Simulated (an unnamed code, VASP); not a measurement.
# Li5AuO4 (Li5AuO4 (C2/m)) in two plane-wave programs, part 2 of 2

Wanted: the spread between two codes on one cell, functional and k mesh. The cell is taken from a series of runs on this material, whose earlier steps may have relaxed, scaled, displaced or heated it; both programs get it as it stands. Valence electrons are named where the data sets of a main pair hold unlike numbers.

VASP 6.6.1 and the unnamed code.

So far. Step 2 (VASP: single point, PBEsol): The run ends at a pressure of -0.47 GPa, with forces up to 0.032 eV/Å.

**3. The unnamed code: single point, PBEsol**

Level of this step: the unnamed code beside VASP: Kohn-Sham DFT, plane waves, PBEsol (unnamed code).

The unnamed code runs on its default PAW (the set named soft_2) files.

The same cell, functional, mesh and smearing now go to the unnamed code, which takes its cutoff from its data sets.

input.yaml

```yaml
crystal:
  lattice:
    - [9.4175568596, 0.0, -0.0230269024]
    - [0.0, 9.4237065584, 0.0]
    - [-2.076468944, 0.0, 9.176066501]
  atoms:
    - { symbol: Li, position: [0.25, 0.2922333459, 0.25] }
    - { symbol: Li, position: [0.25, 0.2922333459, 0.75] }
    - { symbol: Li, position: [0.5, 0.7922333459, 0.25] }
    - { symbol: Li, position: [0.5, 0.7922333459, 0.75] }
    - { symbol: Li, position: [0.75, 0.2922333459, 0.25] }
    - { symbol: Li, position: [0.75, 0.2922333459, 0.75] }
    - { symbol: Li, position: [0.0, 0.7922333459, 0.25] }
    - { symbol: Li, position: [0.0, 0.7922333459, 0.75] }
    - { symbol: Li, position: [0.25, 0.7828180991, 0.0] }
    - { symbol: Li, position: [0.25, 0.7828180991, 0.5] }
    - { symbol: Li, position: [0.5, 0.2828180991, 0.0] }
    - { symbol: Li, position: [0.5, 0.2828180991, 0.5] }
    - { symbol: Li, position: [0.75, 0.7828180991, 0.0] }
    - { symbol: Li, position: [0.75, 0.7828180991, 0.5] }
    - { symbol: Li, position: [0.0, 0.2828180991, 0.0] }
    - { symbol: Li, position: [0.0, 0.2828180991, 0.5] }
    - { symbol: Li, position: [0.25, 0.2171819009, 0.0] }
    - { symbol: Li, position: [0.25, 0.2171819009, 0.5] }
    - { symbol: Li, position: [0.5, 0.7171819009, 0.0] }
    - { symbol: Li, position: [0.5, 0.7171819009, 0.5] }
    - { symbol: Li, position: [0.75, 0.2171819009, 0.0] }
    - { symbol: Li, position: [0.75, 0.2171819009, 0.5] }
    - { symbol: Li, position: [0.0, 0.7171819009, 0.0] }
    - { symbol: Li, position: [0.0, 0.7171819009, 0.5] }
    - { symbol: Li, position: [0.25, 0.7077666541, 0.25] }
    - { symbol: Li, position: [0.25, 0.7077666541, 0.75] }
    - { symbol: Li, position: [0.5, 0.2077666541, 0.25] }
    - { symbol: Li, position: [0.5, 0.2077666541, 0.75] }
    - { symbol: Li, position: [0.75, 0.7077666541, 0.25] }
    - { symbol: Li, position: [0.75, 0.7077666541, 0.75] }
    - { symbol: Li, position: [0.0, 0.2077666541, 0.25] }
    - { symbol: Li, position: [0.0, 0.2077666541, 0.75] }
    - { symbol: Li, position: [0.0, 0.0, 0.0] }
    - { symbol: Li, position: [0.0, 0.0, 0.5] }
    - { symbol: Li, position: [0.25, 0.5, 0.0] }
    - { symbol: Li, position: [0.25, 0.5, 0.5] }
    - { symbol: Li, position: [0.5, 0.0, 0.0] }
    - { symbol: Li, position: [0.5, 0.0, 0.5] }
    - { symbol: Li, position: [0.75, 0.5, 0.0] }
    - { symbol: Li, position: [0.75, 0.5, 0.5] }
    - { symbol: Au, position: [0.25, 0.0, 0.25] }
    - { symbol: Au, position: [0.25, 0.0, 0.75] }
    - { symbol: Au, position: [0.5, 0.5, 0.25] }
    - { symbol: Au, position: [0.5, 0.5, 0.75] }
    - { symbol: Au, position: [0.75, 0.0, 0.25] }
    - { symbol: Au, position: [0.75, 0.0, 0.75] }
    - { symbol: Au, position: [0.0, 0.5, 0.25] }
    - { symbol: Au, position: [0.0, 0.5, 0.75] }
    - { symbol: O, position: [0.1277490557, 0.8529024177, 0.1251201722] }
    - { symbol: O, position: [0.1277490557, 0.8529024177, 0.6251201722] }
    - { symbol: O, position: [0.3777490557, 0.3529024177, 0.1251201722] }
    - { symbol: O, position: [0.3777490557, 0.3529024177, 0.6251201722] }
    - { symbol: O, position: [0.6277490558, 0.8529024177, 0.1251201722] }
    - { symbol: O, position: [0.6277490558, 0.8529024177, 0.6251201722] }
    - { symbol: O, position: [0.8777490558, 0.3529024177, 0.1251201722] }
    - { symbol: O, position: [0.8777490558, 0.3529024177, 0.6251201722] }
    - { symbol: O, position: [0.3722509442, 0.8529024177, 0.3748798278] }
    - { symbol: O, position: [0.3722509443, 0.8529024177, 0.8748798278] }
    - { symbol: O, position: [0.6222509442, 0.3529024177, 0.3748798278] }
    - { symbol: O, position: [0.6222509443, 0.3529024177, 0.8748798278] }
    - { symbol: O, position: [0.8722509442, 0.8529024177, 0.3748798278] }
    - { symbol: O, position: [0.8722509442, 0.8529024177, 0.8748798278] }
    - { symbol: O, position: [0.1222509443, 0.3529024177, 0.3748798278] }
    - { symbol: O, position: [0.1222509442, 0.3529024177, 0.8748798278] }
    - { symbol: O, position: [0.1277490558, 0.1470975823, 0.1251201722] }
    - { symbol: O, position: [0.1277490558, 0.1470975823, 0.6251201722] }
    - { symbol: O, position: [0.3777490557, 0.6470975823, 0.1251201722] }
    - { symbol: O, position: [0.3777490557, 0.6470975823, 0.6251201722] }
    - { symbol: O, position: [0.6277490558, 0.1470975823, 0.1251201722] }
    - { symbol: O, position: [0.6277490558, 0.1470975823, 0.6251201722] }
    - { symbol: O, position: [0.8777490558, 0.6470975823, 0.1251201722] }
    - { symbol: O, position: [0.8777490558, 0.6470975823, 0.6251201722] }
    - { symbol: O, position: [0.3722509442, 0.1470975823, 0.3748798278] }
    - { symbol: O, position: [0.3722509443, 0.1470975823, 0.8748798278] }
    - { symbol: O, position: [0.6222509442, 0.6470975823, 0.3748798278] }
    - { symbol: O, position: [0.6222509443, 0.6470975823, 0.8748798278] }
    - { symbol: O, position: [0.8722509442, 0.1470975823, 0.3748798278] }
    - { symbol: O, position: [0.8722509442, 0.1470975823, 0.8748798278] }
    - { symbol: O, position: [0.1222509443, 0.6470975823, 0.3748798278] }
    - { symbol: O, position: [0.1222509442, 0.6470975823, 0.8748798278] }
hamiltonian:
  xc: pbesol
  pseudopotentials: { kind: paw }
kpoints:
  mp_grid: { grid: [1, 1, 1] }
scf:
  occupations: { method: gaussian, width: 0.05 }
  n_extra_bands: 24
output:
  forces: true
  stress: true
  eigenvalues: true
```

Started as:

```bash
$ dft run input.yaml --threads 16 --pin off --max-ram 36864MiB --backend cpu --events-out ev --progress --plain --runs-dir out
```

Numbers of over 12 decimals in the logs are rounded to 6 here.

Output:

```text
scf.n_extra_bands = 24 over 232 filled bands (N_el = 464.0): the run solves 256 bands
Engine: dft, aarch64-unknown-linux-gnu
Pseudopotentials: kind: paw
Pseudopotential: Li, paw, valence charge 3, recommended cutoff 420 eV (normal), Li.paw
Pseudopotential: Au, paw, valence charge 19, recommended cutoff 420 eV (normal), Au.paw
Pseudopotential: O, paw, valence charge 6, recommended cutoff 420 eV (normal), O.paw
Functional definition: PBEsol
  exchange = pbesol_x
  correlation = pbesol_c
Crystal: 80 atoms, lattice volume = 813.910 Å³
Basis set: ecut = 420 eV, 15909 PW (Γ), exchange–correlation on 128×128×128 points (8 copies of the dense FFT grid, shifted against one another)
Bands: 256, of which v1, the nominal top of the filled ones, is band 232 counted from 1 (231 counted from 0)
Symmetry: 32 space group operations
Space group: C2/m (ITA 12), of the structure as read, at distance tolerance 9.3e-5 Å
k-points: 1
Non-local potential: Li, projectors of the file, l = 0: 3, l = 1: 2, l = 2: 1
Non-local potential: Au, projectors of the file, l = 0: 3, l = 1: 2, l = 2: 2, l = 3: 1
Non-local potential: O, projectors of the file, l = 0: 2, l = 1: 2, l = 2: 1
PAW form: soft (Blöchl's): semilocal exchange-correlation on the pseudo side does not see the compensation charge
PAW frozen core: Au, regenerated for the run's functional, and the local potential with it (the file was generated under x = pbe(κ = 0.804, μ = 0.219515), c = pbe(β = 0.066725))
PAW frozen core: O, regenerated for the run's functional, and the local potential with it (the file was generated under x = pbe(κ = 0.804, μ = 0.219515), c = pbe(β = 0.066725))
PAW one-centre angular grid: Li, 110 points (default); XC on 64 Gauss nodes
PAW one-centre angular grid: Au, 590 points (default); XC on 64 Gauss nodes
PAW one-centre angular grid: O, 110 points (default); XC on 64 Gauss nodes
Initial density: superposition of atomic densities (neutral atoms: chi_scale 0, normalization atom), corrected by the library's trained network
Initial wavefunctions: pseudopotential atomic-orbital guess
Functional: x = pbesol(κ = 0.804, μ = 0.123457), c = pbesol(β = 0.046)
SCF iter   1: F=—  HF=-130167.847903 eV  |F-HF|=—  |Δ(HF+E_count)|=         —  Δρ=1.39e-2  dr2=1.35e0  ethr=1.77e-3  ⟨swp⟩=6.0  Hψ=1010  notcnv=0
preconditioner: auto → Resta (q_TF=auto, 2.484 Å⁻¹)  ε∞=6.9  [insulator: Δε(μ)=1.975 eV  Ē_g=9.565 eV  σ=0.050 eV  W_gap=1.00  n_scr=218 (ndim 8)  ℏωp=23.3 eV  f_vac=0.080  D(μ)=0.00/eV (n_scr^D=0)  ε∞_Penn≈6.9]
SCF iter   2: F=—  HF=-130167.507009 eV  |F-HF|=—  |Δ(HF+E_count)|=   3.41e-1  Δρ=3.04e-3  dr2=4.68e-2  ethr=2.90e-4  ⟨swp⟩=2.0  Hψ=448  notcnv=0  defer=16
SCF iter   3: F=—  HF=-130167.495928 eV  |F-HF|=—  |Δ(HF+E_count)|=   1.11e-2  Δρ=1.17e-3  dr2=1.04e-2  ethr=1.01e-5  ⟨swp⟩=2.0  Hψ=380  notcnv=0  defer=16
SCF iter   4: F=—  HF=-130167.494145 eV  |F-HF|=—  |Δ(HF+E_count)|=   1.78e-3  Δρ=4.55e-4  dr2=2.02e-3  ethr=2.24e-6  ⟨swp⟩=2.0  Hψ=360  notcnv=0  defer=16
SCF iter   5: F=—  HF=-130167.493824 eV  |F-HF|=—  |Δ(HF+E_count)|=   3.20e-4  Δρ=1.05e-4  dr2=1.90e-4  ethr=4.35e-7  ⟨swp⟩=2.0  Hψ=316  notcnv=0  defer=16
SCF iter   6: F=—  HF=-130167.493625 eV  |F-HF|=—  |Δ(HF+E_count)|=   1.99e-4  Δρ=3.02e-5  dr2=1.39e-5  ethr=4.10e-8  ⟨swp⟩=2.0  Hψ=355  notcnv=0  defer=16
SCF iter   7: F=—  HF=-130167.495059 eV  |F-HF|=—  |Δ(HF+E_count)|=   1.43e-3  Δρ=7.07e-6  dr2=5.69e-7  ethr=3.00e-9  ⟨swp⟩=2.0  Hψ=355  notcnv=0  defer=16
SCF iter   8: F=-130167.495059 eV  HF=-130167.495059 eV  |F-HF|=1.33e-8  |Δ(HF+E_count)|=   4.10e-7  Δρ=1.62e-6  dr2=2.38e-8  ethr=2.16e-11  ⟨swp⟩=9.0  Hψ=1166  notcnv=0
SCF 1 converged in 8 iterations: F = -130167.495059 eV  dr2 = 2.38e-8
  greatest PAW one-centre occupation: 1.001 electrons in one spin orbital (limit 2), on the Au atom at site 47 (counted from 0), in its partial waves of l = 0
SCF converged after 8 iterations
Free energy (F): -130167.495059 eV
Harris-Foulkes:  -130167.495059 eV  (|F-HF|=1.33e-8)
Internal energy: -130167.495059 eV  (E = F + TS)
E sigma→0 (E₀):  -130167.495059 eV
Fermi energy:    6.483400 eV
--- Per-component energies (eV) ---
  E_band       = -7077.577685
  E_kinetic    = 11330.438390
  E_local      = -41048.807163  (includes V_loc(G=0)·N_el)
  E_nonlocal   = 836.494690
  E_hartree    = 16032.841432
  E_xc         = -4593.871843
  E_vxc        = -5773.172028  (∫ρ·V_xc dr)
  E_paw        = -82165.913478  (= ΣΔE_a)
  E_vpaw       = -4488.316911  (= ΣTr[D̂ρ^β])
  E_aug_tail   = 0.092105  (compensation charges beyond the density's cutoff)
  E_ewald      = -30562.374237
  E_core_change = 3.605046  (= ΣΔE_core)
  E_smearing   = -0.000000  (= −TS)
  E_closure    = 0.000000  (closes the sum)
  Σ components = -130167.495059   (vs F -130167.495059, Δ=0.00e0)
--- Forces (eV/Å), atoms counted from 1 ---
  atom   1  Li    -0.00000000    -0.00669084     0.00000000
  atom   2  Li    -0.00000000    -0.00669084     0.00000000
  atom   3  Li    -0.00000000    -0.00669084     0.00000000
  atom   4  Li    -0.00000000    -0.00669084     0.00000000
  atom   5  Li    -0.00000000    -0.00669084     0.00000000
  atom   6  Li    -0.00000000    -0.00669084     0.00000000
  atom   7  Li    -0.00000000    -0.00669084     0.00000000
  atom   8  Li    -0.00000000    -0.00669084     0.00000000
  atom   9  Li    -0.00000000    -0.02245028     0.00000000
  atom  10  Li     0.00000000    -0.02245028     0.00000000
  atom  11  Li    -0.00000000    -0.02245028    -0.00000000
  atom  12  Li    -0.00000000    -0.02245028     0.00000000
  atom  13  Li     0.00000000    -0.02245028    -0.00000000
  atom  14  Li     0.00000000    -0.02245028    -0.00000000
  atom  15  Li     0.00000000    -0.02245028     0.00000000
  atom  16  Li    -0.00000000    -0.02245028    -0.00000000
  atom  17  Li     0.00000000     0.02245028    -0.00000000
  atom  18  Li     0.00000000     0.02245028    -0.00000000
  atom  19  Li    -0.00000000     0.02245028     0.00000000
  atom  20  Li     0.00000000     0.02245028     0.00000000
  atom  21  Li     0.00000000     0.02245028    -0.00000000
  atom  22  Li     0.00000000     0.02245028    -0.00000000
  atom  23  Li     0.00000000     0.02245028     0.00000000
  atom  24  Li     0.00000000     0.02245028     0.00000000
[...]
atom  73  O     -0.01090400     0.01637602    -0.01753117
  atom  74  O     -0.01090400     0.01637602    -0.01753117
  atom  75  O     -0.01090400     0.01637602    -0.01753117
  atom  76  O     -0.01090400     0.01637602    -0.01753117
  atom  77  O     -0.01090400     0.01637602    -0.01753117
  atom  78  O     -0.01090400     0.01637602    -0.01753117
  atom  79  O     -0.01090400     0.01637602    -0.01753117
  atom  80  O     -0.01090400     0.01637602    -0.01753117
  max |Σ_I F_I| component: 8.67e-17 eV/Å
--- Stress (GPa, compression-positive) ---
       -0.381342       0.000000      -0.135658
        0.000000      -0.475360      -0.000000
       -0.135652      -0.000000      -0.442111
  P = ⅓ Tr σ = -0.4329 GPa (-4.329 kbar)
--- Band table (eV) ---
  k-point 0: bands = [... 228 lower, 5.1602, 5.2235, 5.2235, 5.4675, 7.4993, 7.8887, 7.8887, 7.9201, ... 20 higher]
```

The job ended after 3.4 s (16 threads of Arm Neoverse N1, shared host; peak memory 1 GiB).

The run ends at a pressure of -0.43 GPa, with forces up to 0.026 eV/Å.

**4. Comparison**

Known differences besides the potentials themselves: the data sets hold 464 valence electrons in the unnamed code (on its default PAW (the set named soft_2) files) and 400 in VASP; the cutoff is 420 eV in the unnamed code and 650 eV in VASP (PREC = Accurate, projectors in real space); the unnamed code makes its cores anew for this functional, VASP keeps those of its PBE data sets. Total energies have different zeros and are not compared.

Compared:

| quantity | unnamed code | VASP | difference |
| --- | --- | --- | --- |
| pressure (GPa) | -0.43 | -0.47 | +0.04 |
| pressure without the unnamed code's Pulay correction (GPa) | -0.96 | -0.47 | -0.49 |
| gap on the k mesh (eV) | 2.032 | 2.002 | +0.030 |

At this near-relaxed geometry the largest component of a force difference is 22 meV/Å. A gap on the mesh is an upper bound, since the band edges may lie between its points; neither run holds spin-orbit coupling, which can move the band edges of a compound of Au. The unnamed code's pressure holds a Pulay correction of 0.53 GPa; VASP's holds none.

**5. What the set-up changes**

Further runs change the set-up of one program: the unnamed code's method, potentials or start, or VASP's data sets, cutoff or form of LDA. The table gives the unnamed code less VASP for each quantity, since a change that brings one quantity closer may part another.

| run | r.m.s. force difference (meV/Å) | pressure (GPa) | gap on the k mesh (eV) | pressure without the unnamed code's Pulay correction (GPa) |
| --- | --- | --- | --- | --- |
| as above | 12 | 0.036 | 0.030 | -0.49 |
| VASP with the data sets Li_sv_GW, Au_sv_GW and O_GW and a cutoff of 700 eV | 10 | -0.059 | 0.016 | -0.59 |
| VASP with the data sets Li_sv, Au and O_h and a cutoff of 1230 eV | 8.7 | 0.12 | 0.022 | -0.41 |

**6. Summary of results**

```yaml
difference_in_gap_on_the_k_mesh_single_point_pbesol: 0.030 eV
r_m_s_force_difference_single_point_pbesol: 12 meV/Å
```

What this shows: The r.m.s. force difference is 12 meV/Å (single point, PBEsol), at about the 12 meV/Å picked in this series as the mark of a large difference. The data sets hold unlike numbers of valence electrons (464 in the unnamed code and 400 in VASP), so part of the differences comes from the potentials. Single point, PBEsol, VASP with the data sets Li_sv_GW, Au_sv_GW and O_GW and a cutoff of 700 eV: the difference in pressure goes from 0.036 to -0.059 GPa; the difference in gap on the k mesh goes from 0.030 to 0.016 eV. Single point, PBEsol, VASP with the data sets Li_sv, Au and O_h and a cutoff of 1230 eV: r.m.s. force difference goes from 12 to 8.7 meV/Å; the difference in pressure goes from 0.036 to 0.12 GPa; the difference in gap on the k mesh goes from 0.030 to 0.022 eV. How closely two codes agree says nothing of how well the functional describes the real material.

**A check: projectors in real space**

This part doesn't show the input or log of the main run discussed here.

The input of VASP's single point of Li5AuO4 at PBEsol with ENCUT = 700 has LREAL = Auto at a cutoff of 700 eV. Projectors in real space are an approximation, made from tables in the data sets that end at a certain wave vector.

The rerun applies the projectors in reciprocal space. Changes to INCAR:

```diff
-LREAL = Auto
+LREAL = .FALSE.
```

Before and after:

| run | LREAL | largest force (eV/Å) |
| --- | --- | --- |
| first run | Auto | 0.032 |
| rerun | off | 0.035 |

The first run was on 8 MPI ranks of Intel Xeon Platinum 8488C (Sapphire Rapids), shared host. The rerun used another build of VASP 6.6.1, on 8 MPI ranks of AMD EPYC (Zen 5) in a virtual machine, shared host.

Other runs of this study shared this setting, and were rerun too:

| run | quantity | first | rerun |
| --- | --- | --- | --- |
| PBEsol single point, Li_sv + Au + O_h | largest force (eV/Å) | 0.022 | 0.024 |

The largest force goes from 0.032 to 0.035 eV/Å. The other numbers above are still those of the first settings.

The r.m.s. difference from the unnamed code's forces, PBEsol single point, Li_sv_GW + Au_sv_GW + O_GW, goes from 10 to 11 meV/Å. The r.m.s. difference from the unnamed code's forces, PBEsol single point, Li_sv + Au + O_h, goes from 8.7 to 8.5 meV/Å.

[Lines on the potential files, build, host, timing and source positions are cut from VASP's logs without a mark.]

[Logs are printed without paths, hosts, clocks, repeated set-up lines and the standing remarks that a program may print on its own settings, such as how far it seeks lower states.]

[Hosts, paths, dates, database ids (printed as entryN), source tags and the programs' standing remarks are cut or masked in the printed files.]
